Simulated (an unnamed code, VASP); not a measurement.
# Cross-check of HCl between VASP and the unnamed code

One calculation is typed for both programs; each brings its own data sets. How far apart do they land? The cell is taken from a series of runs on this material, whose earlier steps may have relaxed, scaled, displaced or heated it; both programs get it as it stands.

Main program and level: unnamed code; plane waves, with VASP 6.6.1 beside it; zone-centre phonons at LDA.

## Step 1: Starting point

It takes space group I4/mmm (No. 139, tetragonal). The conventional cell has a = 4.624 Å, b = 4.624 Å, c = 3.059 Å, α = 90.00°, β = 90.00°, γ = 90.00°. H has 2 Cl at 1.53 Å nearest. Nearest to Cl lie 2 H at 1.53 Å. Farther neighbours and most contacts between anions are not listed.

Coordinates:

```cif
data_structure
_symmetry_space_group_name_H-M 'P 1'
_symmetry_Int_Tables_number 1
_cell_length_a 4.6240
_cell_length_b 3.6096
_cell_length_c 3.6096
_cell_angle_alpha 79.658
_cell_angle_beta 50.171
_cell_angle_gamma 50.171
_cell_volume 32.70
loop_
_atom_site_label
_atom_site_type_symbol
_atom_site_fract_x
_atom_site_fract_y
_atom_site_fract_z
_atom_site_occupancy
H1 H 0.00000 0.00000 0.00000 1
Cl2 Cl 0.50000 0.50000 0.50000 1
```

## Step 2: VASP: zone-centre phonons, LDA

Second derivatives magnify differences that forces hide, and they need a tight electronic threshold.

Lines of VASP's logs that name or quote its potential files are left out.

INCAR

```
SYSTEM = HCl
PREC = Accurate
ENCUT = 500
EDIFF = 1E-08
NELM = 120
ISMEAR = 0
SIGMA = 0.01
LREAL = .FALSE.
ALGO = Normal
GGA = CA
NBANDS = 10
LORBIT = 11
LWAVE = .FALSE.
LCHARG = .FALSE.
ISIF = 2
IBRION = 8
LEPSILON = .TRUE.
LASPH = .TRUE.
GGA_COMPAT = .FALSE.
EFERMI = MIDGAP
KPAR = 2
```

POSCAR

```
HCl
1.0
    0.0000000000      3.2696347193      3.2696347193
    1.5293829948      0.0000000000      3.2696347192
    1.5293829948      3.2696347192      0.0000000000
H Cl
1 1
Direct
    0.0000000000      0.0000000000      0.0000000000
    0.5000000000      0.5000000000      0.5000000000
```

KPOINTS

```
Automatic mesh
0
Gamma
12 12 12
0 0 0
```

PAW data sets: H and Cl (LDA family, release 64).

Command:

```console
> mpirun -np 2 vasp_std
```

Output:

```text
[banner, memory and clock lines left out]
running    2 mpi-ranks, on    1 nodes
 distrk:  each k-point on    1 cores,    2 groups
 distr:  one band on    1 cores,    1 groups

 POSCAR found type information on POSCAR H Cl
 POSCAR found :  2 types and       2 ions
 LDA part: xc-table for (Slater(with rela. corr.)+CA(PZ))
 , standard interpolation
 POSCAR, INCAR and KPOINTS ok, starting setup
 FFT: planning ... GRIDC
 FFT: planning ... GRID_SOFT
 FFT: planning ... GRID
 WAVECAR not read
 entering main loop
       N       E                     dE             d eps       ncg     rms          rms(c)
DAV:   1     0.261352802494E+02    0.26135E+02   -0.32832E+03  3292   0.619E+02
DAV:   2    -0.490354385974E+01   -0.31039E+02   -0.29887E+02  4086   0.114E+02
DAV:   3    -0.625323669113E+01   -0.13497E+01   -0.13479E+01  4018   0.262E+01
DAV:   4    -0.626117227801E+01   -0.79356E-02   -0.79346E-02  4178   0.228E+00
DAV:   5    -0.626124141578E+01   -0.69138E-04   -0.69137E-04  4124   0.190E-01    0.481E+00
DAV:   6    -0.621592371389E+01    0.45318E-01   -0.10009E-01  3626   0.149E+00    0.313E+00
DAV:   7    -0.621115127666E+01    0.47724E-02   -0.43998E-02  3870   0.105E+00    0.795E-01
DAV:   8    -0.621072449103E+01    0.42679E-03   -0.45868E-03  3676   0.382E-01    0.445E-02
DAV:   9    -0.621073306538E+01   -0.85743E-05   -0.69272E-05  3818   0.581E-02    0.150E-02
DAV:  10    -0.621073677826E+01   -0.37129E-05   -0.46367E-06  3956   0.147E-02    0.379E-03
DAV:  11    -0.621073692060E+01   -0.14233E-06   -0.25091E-07  4452   0.359E-03    0.251E-03
DAV:  12    -0.621073692983E+01   -0.92341E-08   -0.54606E-08  3754   0.138E-03
   1 F= -.62107369E+01 E0= -.62107369E+01  d E =0.000000E+00
 Linear response reoptimize wavefunctions to high precision
DAV:   1    -0.621073693026E+01   -0.42564E-09   -0.29247E-09  3866   0.365E-04
DAV:   2    -0.621073693025E+01    0.11369E-10   -0.16836E-11  1986   0.340E-05
 Linear response G [H, r] |phi>, progress :
  Direction:   1
       N       E                     dE             d eps       ncg     rms
RMM:   1    -0.296511973248E+02   -0.29651E+02   -0.64674E+01  7176   0.415E+01
RMM:   2    -0.287807910216E+02    0.87041E+00   -0.90287E-01  5395   0.754E+00
RMM:   3    -0.288015290796E+02   -0.20738E-01   -0.20670E-02  5530   0.115E+00
RMM:   4    -0.288021216602E+02   -0.59258E-03   -0.31278E-04  5727   0.157E-01
RMM:   5    -0.288021363072E+02   -0.14647E-04   -0.12784E-05  5716   0.255E-02
RMM:   6    -0.288021369730E+02   -0.66584E-06   -0.40885E-08  5831   0.440E-03
RMM:   7    -0.288021369977E+02   -0.24608E-07    0.25329E-07  5697   0.974E-04
RMM:   8    -0.288021370008E+02   -0.31946E-08    0.35127E-07  4789   0.377E-04
RMM:   9    -0.288021370112E+02   -0.10369E-07    0.28256E-08  4373   0.285E-04
RMM:  10    -0.288021370120E+02   -0.82551E-09   -0.86910E-08  3889   0.268E-04
 Linear response G [H, r] |phi>, progress :
  Direction:   2
       N       E                     dE             d eps       ncg     rms
RMM:   1    -0.308969878623E+02   -0.30897E+02    0.12860E+01  6739   0.495E+01
RMM:   2    -0.315623338777E+02   -0.66535E+00   -0.89245E-01  5475   0.809E+00
RMM:   3    -0.315856999282E+02   -0.23366E-01   -0.22581E-02  5506   0.113E+00
RMM:   4    -0.315864953191E+02   -0.79539E-03   -0.12731E-03  5933   0.214E-01
RMM:   5    -0.315865311481E+02   -0.35829E-04   -0.28892E-05  5917   0.326E-02
RMM:   6    -0.315865315085E+02   -0.36041E-06   -0.31769E-06  6134   0.503E-03
RMM:   7    -0.315865315341E+02   -0.25591E-07   -0.24818E-06  6036   0.125E-03
RMM:   8    -0.315865315346E+02   -0.51790E-09   -0.24451E-06  5256   0.585E-04
RMM:   9    -0.315865315404E+02   -0.57883E-08   -0.26207E-06  4854   0.484E-04
RMM:  10    -0.315865315402E+02    0.14968E-09   -0.29933E-06  4488   0.465E-04
RMM:  11    -0.315865315233E+02    0.16873E-07   -0.86049E-06  4178   0.463E-04
RMM:  12    -0.315865314758E+02    0.47590E-07   -0.84465E-06  3761   0.461E-04
 Linear response G [H, r] |phi>, progress :
  Direction:   3
       N       E                     dE             d eps       ncg     rms
RMM:   1    -0.256500034688E+02   -0.25650E+02    0.65639E+01  7033   0.500E+01
RMM:   2    -0.264021531533E+02   -0.75215E+00   -0.10660E+00  5546   0.825E+00
RMM:   3    -0.264206605813E+02   -0.18507E-01   -0.26918E-02  5587   0.116E+00
RMM:   4    -0.264211489654E+02   -0.48838E-03   -0.83094E-04  5833   0.184E-01
RMM:   5    -0.264211673554E+02   -0.18390E-04   -0.16958E-05  5889   0.265E-02
RMM:   6    -0.264211675427E+02   -0.18728E-06    0.70886E-07  6144   0.443E-03
RMM:   7    -0.264211675423E+02    0.38240E-09    0.12731E-06  5997   0.112E-03
RMM:   8    -0.264211675472E+02   -0.48306E-08    0.11725E-06  5312   0.606E-04
RMM:   9    -0.264211675471E+02    0.42608E-10    0.12020E-06  4719   0.524E-04
RMM:  10    -0.264211675516E+02   -0.44906E-08    0.13321E-06  4470   0.511E-04
RMM:  11    -0.264211676266E+02   -0.74988E-07    0.21499E-06  4216   0.510E-04
[...]
RMM:   4    -0.123345440142E+00   -0.17042E-06   -0.31262E-07  5691   0.381E-03
RMM:   5    -0.123345442427E+00   -0.22849E-08   -0.67067E-09  5450   0.497E-04
 change of polarisation eV/A/(eV/A) component  3 :     0.010    -0.024     0.247
 dielectric tensor                  component  3 :     0.055    -0.133     2.365
 Linear response to external field, progress :
  Direction:   1
[...]
RMM:   1    -0.149286839360E+00   -0.14929E+00   -0.36619E-01 12899   0.202E+00
RMM:   2    -0.151125727679E+00   -0.18389E-02   -0.15929E-03  9451   0.292E-01    0.858E-01
RMM:   3    -0.126759201662E+00    0.24367E-01   -0.22200E-02  8881   0.715E-01    0.396E-01
RMM:   4    -0.127751543485E+00   -0.99234E-03   -0.77065E-03  9306   0.436E-01    0.151E-01
RMM:   5    -0.131586997456E+00   -0.38355E-02   -0.30011E-04  9050   0.133E-01    0.296E-02
RMM:   6    -0.131681600208E+00   -0.94603E-04   -0.15859E-05  9578   0.258E-02    0.120E-02
RMM:   7    -0.131929632276E+00   -0.24803E-03   -0.13253E-06  9352   0.858E-03    0.137E-03
RMM:   8    -0.131931484895E+00   -0.18526E-05   -0.13963E-07  9871   0.211E-03    0.682E-04
RMM:   9    -0.131931403425E+00    0.81470E-07    0.10771E-08 10216   0.525E-04    0.880E-05
RMM:  10    -0.131930635708E+00    0.76772E-06    0.43842E-08  9252   0.951E-05    0.230E-05
RMM:  11    -0.131930583951E+00    0.51757E-07    0.49563E-09  6459   0.375E-05    0.463E-06
 change of polarisation eV/A/(eV/A) component  3 :    -0.016    -0.006     0.240
 dielectric tensor                  component  3 :    -0.090    -0.034     2.330
 Linear response DOF=           4
 Linear response progress:
  Degree of freedom:   1/  4
       N       E                     dE             d eps       ncg     rms          rms(c)
RMM:   1    -0.155848405854E-01   -0.15585E-01    0.40441E-02  6887   0.923E-01
RMM:   2    -0.170742664232E-01   -0.14894E-02   -0.39222E-04  5196   0.145E-01    0.382E-01
RMM:   3    -0.172799944868E-01   -0.20573E-03   -0.17673E-04  5021   0.735E-02    0.216E-01
RMM:   4    -0.180676090546E-01   -0.78761E-03   -0.14975E-04  5075   0.682E-02    0.193E-02
RMM:   5    -0.181366574658E-01   -0.69048E-04   -0.68221E-06  5256   0.161E-02    0.167E-03
RMM:   6    -0.181415063216E-01   -0.48489E-05   -0.51677E-08  5488   0.207E-03    0.858E-04
RMM:   7    -0.181456774673E-01   -0.41711E-05   -0.18139E-09  5579   0.336E-04    0.150E-04
RMM:   8    -0.181461433656E-01   -0.46590E-06   -0.45370E-10  5667   0.109E-04    0.300E-05
RMM:   9    -0.181460182184E-01    0.12515E-06    0.69197E-11  5689   0.504E-05    0.135E-05
RMM:  10    -0.181460251357E-01   -0.69173E-08    0.33495E-09  5783   0.211E-05    0.205E-06
 first order change of Fermi-energy  -0.27128E-03
 force on displaced ion       1 direction 1 :  12.173  -0.000  -0.000
 Born effective charge ion    1 direction 1 :   6.046  -0.000  -0.000
 Linear response progress:
  Degree of freedom:   2/  4
       N       E                     dE             d eps       ncg     rms          rms(c)
RMM:   1    -0.122586376213E-01   -0.12259E-01   -0.71137E-03 10881   0.677E-01
RMM:   2    -0.121811530512E-01    0.77485E-04   -0.33245E-04  8938   0.130E-01    0.105E-01
RMM:   3    -0.122100402159E-01   -0.28887E-04   -0.20752E-05  9122   0.296E-02    0.594E-02
RMM:   4    -0.122966503723E-01   -0.86610E-04   -0.12453E-05  9250   0.228E-02    0.804E-03
RMM:   5    -0.123043259363E-01   -0.76756E-05   -0.61549E-07  9629   0.516E-03    0.806E-04
RMM:   6    -0.123007104453E-01    0.36155E-05   -0.16123E-08  9978   0.102E-03    0.273E-04
RMM:   7    -0.122983721566E-01    0.23383E-05   -0.55550E-10  9181   0.364E-04    0.524E-05
RMM:   8    -0.122984807159E-01   -0.10856E-06    0.66257E-10 10282   0.730E-05    0.218E-05
RMM:   9    -0.122985654378E-01   -0.84722E-07    0.45836E-10 10448   0.296E-05    0.185E-06
RMM:  10    -0.122985671139E-01   -0.16761E-08    0.22261E-09 10621   0.100E-05    0.181E-06
 first order change of Fermi-energy   0.62649E-04
 force on displaced ion       1 direction 2 :   0.000   2.881   0.000
 Born effective charge ion    1 direction 2 :   0.000   0.289   0.000
 Linear response progress:
  Degree of freedom:   3/  4
       N       E                     dE             d eps       ncg     rms          rms(c)
RMM:   1    -0.173216336223E+00   -0.17322E+00    0.46154E-02  6423   0.296E+00
RMM:   2    -0.180804432622E+00   -0.75881E-02   -0.20907E-03  5078   0.392E-01    0.406E-01
RMM:   3    -0.181836882264E+00   -0.10324E-02   -0.36982E-04  4749   0.116E-01    0.218E-01
[... 3 lines left out ...]
RMM:   7    -0.183109482297E+00   -0.13675E-04   -0.40450E-08  5248   0.131E-03    0.968E-04
RMM:   8    -0.183112446529E+00   -0.29642E-05   -0.65221E-09  5715   0.343E-04    0.119E-04
RMM:   9    -0.183112036109E+00    0.41042E-06   -0.56504E-09  5757   0.817E-05    0.394E-05
RMM:  10    -0.183112348526E+00   -0.31242E-06   -0.14687E-08  5539   0.422E-05    0.100E-05
RMM:  11    -0.183112328592E+00    0.19934E-07    0.86105E-08  5957   0.294E-05    0.789E-06
RMM:  12    -0.183112319192E+00    0.93999E-08    0.42764E-08  4381   0.270E-05    0.112E-07
 first order change of Fermi-energy   0.13714E-02
 force on displaced ion       2 direction 1 :  12.170  -0.000  -0.000
 Born effective charge ion    2 direction 1 :  -6.216   0.000   0.000
 Linear response progress:
  Degree of freedom:   4/  4
       N       E                     dE             d eps       ncg     rms          rms(c)
RMM:   1    -0.187276507174E+00   -0.18728E+00   -0.79426E-03 11413   0.274E+00
RMM:   2    -0.187073860305E+00    0.20265E-03   -0.15275E-03  8700   0.301E-01    0.101E-01
RMM:   3    -0.187434727084E+00   -0.36087E-03   -0.32188E-05  9011   0.420E-02    0.623E-02
RMM:   4    -0.187873544820E+00   -0.43882E-03   -0.15174E-05  9189   0.236E-02    0.792E-03
RMM:   5    -0.187827855097E+00    0.45690E-04   -0.99745E-07  9432   0.605E-03    0.244E-03
RMM:   6    -0.187834010996E+00   -0.61559E-05   -0.17502E-08  9765   0.890E-04    0.117E-03
RMM:   7    -0.187836385129E+00   -0.23741E-05   -0.10571E-08  8998   0.479E-04    0.899E-05
RMM:   8    -0.187835908008E+00    0.47712E-06   -0.29013E-09 10022   0.126E-04    0.473E-05
RMM:   9    -0.187835985202E+00   -0.77194E-07    0.95599E-11 10240   0.511E-05    0.787E-06
RMM:  10    -0.187836018002E+00   -0.32800E-07   -0.14022E-08 10452   0.368E-05    0.291E-06
RMM:  11    -0.187836014337E+00    0.36655E-08    0.52455E-09  9895   0.327E-05    0.142E-07
 first order change of Fermi-energy   0.95003E-03
 force on displaced ion       2 direction 2 :   0.000   2.880   0.000
 Born effective charge ion    2 direction 2 :   0.000  -0.289  -0.000
 Born effective charges drift removed
 Linear response finished
```

From OUTCAR (step 2):

```text
ion  position               nearest neighbor table
   1  0.000  0.000  0.000-   2 1.53   2 1.53
   2  0.500  0.500  0.500-   1 1.53   1 1.53

  LATTYP: Found a body centered tetragonal cell.
 ALAT       =     4.6239617640
 C/A-ratio  =     0.6615033051

 Subroutine GETGRP returns: Found 16 space group operations
 (whereof 16 operations were pure point group operations)

The static configuration has the point symmetry D_4h.

 Found    163 irreducible k-points:

   k-points           NKPTS =    163   k-points in BZ     NKDIM =    163   number of bands    NBANDS=     10

   dimension x,y,z NGX =    36 NGY =   28 NGZ =   28
   dimension x,y,z NGXF=    72 NGYF=   56 NGZF=   56

   ENCUT  =  500.0 eV  36.75 Ry    6.06 a.u.   8.43  6.58  6.58*2*pi/ulx,y,z

   NELECT =       8.0000    total number of electrons

 k-points in reciprocal lattice and weights: Automatic mesh
   0.00000000  0.00000000  0.00000000       0.001
   0.08333333 -0.00000000 -0.00000000       0.005
   0.16666667  0.00000000  0.00000000       0.005
   0.25000000 -0.00000000 -0.00000000       0.005
   0.33333333 -0.00000000 -0.00000000       0.005
   0.41666667 -0.00000000 -0.00000000       0.005
   0.50000000 -0.00000000 -0.00000000       0.002
   0.08333333  0.08333333 -0.00000000       0.002
   0.16666667  0.08333333  0.00000000       0.009
[...]
-0.08333333  0.50000000  0.41666667       0.002
   0.00000000  0.50000000  0.50000000       0.001

 average (electrostatic) potential at core
       1 -38.1064       2 -99.1273

  Total       -0.0542183     -0.0259017     -0.0259017      0.0000000     -0.0000000      0.0000000
  in kB       -2.6565137     -1.2690947     -1.2690947      0.0000000     -0.0000000      0.0000000
  external PRESSURE =      -1.7315677 kB  Pullay stress =       0.0000000 kB

  energy-cutoff  :      500.00
  volume of cell :       32.70
      direct lattice vectors                 reciprocal lattice vectors
     0.000000000  3.269634719  3.269634719    -0.326929227  0.152922281  0.152922281
     1.529382995  0.000000000  3.269634719     0.326929227 -0.152922281  0.152922281
     1.529382995  3.269634719  0.000000000     0.326929227  0.152922281 -0.152922281

 POSITION                                       TOTAL-FORCE (eV/Angst)
 -----------------------------------------------------------------------------------
      0.00000      0.00000      0.00000        -0.000000      0.000000     -0.000000
      1.52938      3.26963      3.26963         0.000000      0.000000      0.000000
 -----------------------------------------------------------------------------------
    total drift:                                0.000000      0.000000      0.000000

 MACROSCOPIC STATIC DIELECTRIC TENSOR (including local field effects in DFT)
 ------------------------------------------------------
          10.089971    -0.000000    -0.000000
          -0.000000     2.330241     0.000000
          -0.000000     0.000000     2.330241
 ------------------------------------------------------

 PIEZOELECTRIC TENSOR (including local field effects)  for field in x, y, z        (C/m^2)
          XX          YY          ZZ          XY          YZ          ZX
  --------------------------------------------------------------------------------
  x     0.00000     0.00000     0.00000     0.00000     0.00000     0.00000
  y     0.00000     0.00000     0.00000     0.00000     0.00000     0.00000
  z     0.00000     0.00000     0.00000     0.00000     0.00000     0.00000

 BORN EFFECTIVE CHARGES (including local field effects) (in |e|, cummulative output)
 ---------------------------------------------------------------------------------
 ion    1
    1     6.13102    -0.00000    -0.00000
    2    -0.00000     0.28927     0.00000
    3    -0.00000     0.00000     0.28927
 ion    2
    1    -6.13102     0.00000     0.00000
    2     0.00000    -0.28927    -0.00000
    3     0.00000    -0.00000    -0.28927

 Eigenvectors and eigenvalues of the dynamical matrix
 ----------------------------------------------------

   1 f  =    0.001250 THz     0.007856 2PiTHz    0.041709 cm-1     0.005171 meV
             X         Y         Z           dx          dy          dz
      0.000000  0.000000  0.000000    -0.000000    0.165574   -0.001620
      1.529383  3.269635  3.269635    -0.000000    0.986149   -0.009650

   2 f  =    0.001250 THz     0.007856 2PiTHz    0.041709 cm-1     0.005171 meV
             X         Y         Z           dx          dy          dz
      0.000000  0.000000  0.000000     0.000000   -0.001620   -0.165574
      1.529383  3.269635  3.269635     0.000000   -0.009650   -0.986149

   3 f  =    0.000846 THz     0.005319 2PiTHz    0.028236 cm-1     0.003501 meV
             X         Y         Z           dx          dy          dz
      0.000000  0.000000  0.000000     0.165613    0.000000    0.000000
      1.529383  3.269635  3.269635     0.986191    0.000000    0.000000

   4 f/i=   26.908108 THz   169.068627 2PiTHz  897.557862 cm-1   111.282942 meV
             X         Y         Z           dx          dy          dz
      0.000000  0.000000  0.000000     0.000000   -0.697342    0.697350
      1.529383  3.269635  3.269635    -0.000000    0.117083   -0.117085

   5 f/i=   26.908108 THz   169.068627 2PiTHz  897.557862 cm-1   111.282942 meV
             X         Y         Z           dx          dy          dz
      0.000000  0.000000  0.000000     0.000000    0.697350    0.697342
      1.529383  3.269635  3.269635    -0.000000   -0.117085   -0.117083

   6 f/i=   55.307566 THz   347.507684 2PiTHz 1844.861812 cm-1   228.733610 meV
             X         Y         Z           dx          dy          dz
      0.000000  0.000000  0.000000     0.986191   -0.000000   -0.000000
      1.529383  3.269635  3.269635    -0.165613    0.000000    0.000000

 MACROSCOPIC STATIC DIELECTRIC TENSOR IONIC CONTRIBUTION
 ------------------------------------------------------
           0.000000     0.000000     0.000000
           0.000000     0.000000     0.000000
           0.000000     0.000000     0.000000
 ------------------------------------------------------

 ELASTIC MODULI CONTR FROM IONIC RELAXATION (kBar)
 Direction    XX          YY          ZZ          XY          YZ          ZX
 --------------------------------------------------------------------------------
 XX           0.0000      0.0000      0.0000      0.0000      0.0000      0.0000
 YY           0.0000      0.0000      0.0000      0.0000      0.0000      0.0000
 ZZ           0.0000      0.0000      0.0000      0.0000      0.0000      0.0000
 XY           0.0000      0.0000      0.0000      0.0000      0.0000      0.0000
 YZ           0.0000      0.0000      0.0000      0.0000      0.0000      0.0000
 ZX           0.0000      0.0000      0.0000      0.0000      0.0000      0.0000
 --------------------------------------------------------------------------------

 PIEZOELECTRIC TENSOR IONIC CONTR  for field in x, y, z        (C/m^2)
          XX          YY          ZZ          XY          YZ          ZX
  --------------------------------------------------------------------------------
  x     0.00000     0.00000     0.00000     0.00000     0.00000     0.00000
  y     0.00000     0.00000     0.00000     0.00000     0.00000     0.00000
  z     0.00000     0.00000     0.00000     0.00000     0.00000     0.00000
```

With imaginary modes the cell is no minimum, so the ionic parts of its dielectric, piezoelectric and elastic tensors have no meaning.

## Rerun: too coarse a k mesh for the dielectric tensor

The dielectric tensor of VASP's phonon run in step 2 comes from a 12×12×12 mesh. It converges far more slowly with the k mesh than the energy does, because the transitions with the least energy weigh most and often lie in a small part of the zone. VASP doesn't warn of that, so only denser meshes can show it.

The rerun has a denser mesh (without the modes, to save time). Changes to INCAR:

```diff
-IBRION = 8
-KPAR = 2
+KPAR = 1
```

KPOINTS:

```
Automatic mesh
0
Gamma
36 36 36
0 0 0
```

VASP rounds the bands to 16 for these ranks. The runs side by side:

| run | k mesh | ε∞ xx | ε∞ yy | Born charge xx of the first H (e) | Born charge xx of the first Cl (e) |
| --- | --- | --- | --- | --- | --- |
| first run | 12×12×12 | 10.090 | 2.330 | 6.131 | -6.131 |
| the same again | 12×12×12 | 10.090 | 2.330 | 6.131 | -6.131 |
| test | 18×18×18 | 9.233 | 2.330 | 5.885 | -5.885 |
| test | 24×24×24 | 9.117 | 2.330 | 5.861 | -5.861 |
| rerun | 36×36×36 | 9.101 | 2.330 | 5.859 | -5.859 |

The last step of the series changes these results by at most 0.016 in ε∞ and 0.003 e, which is about how well the rerun is converged in this setting. The first run was on 2 MPI ranks of Intel Xeon 6975P-C (Granite Rapids), shared host. The new runs used another build of VASP 6.6.1, on 8 MPI ranks of AMD EPYC (Zen 4) in a virtual machine, shared host.

ε∞ xx goes from 10.090 to 9.101 (-9.8 %), the Born charge xx of the first H goes from 6.131 to 5.859 e (-4.4 %) and the Born charge xx of the first Cl goes from -6.131 to -5.859 e (-4.4 %). These values supersede the first ones. Other numbers and conclusions above still rest on the first settings, and may be off too.

(Part 1 of 2 ends here.)

[Lines on the potential files, build, host, timing and source positions are cut from VASP's logs without a mark.]

[Logs are printed without paths, hosts, clocks, repeated set-up lines and the standing remarks that a program may print on its own settings, such as how far it seeks lower states.]

[Hosts, paths, dates, database ids (printed as entryN), source tags and the programs' standing remarks are cut or masked in the printed files.]
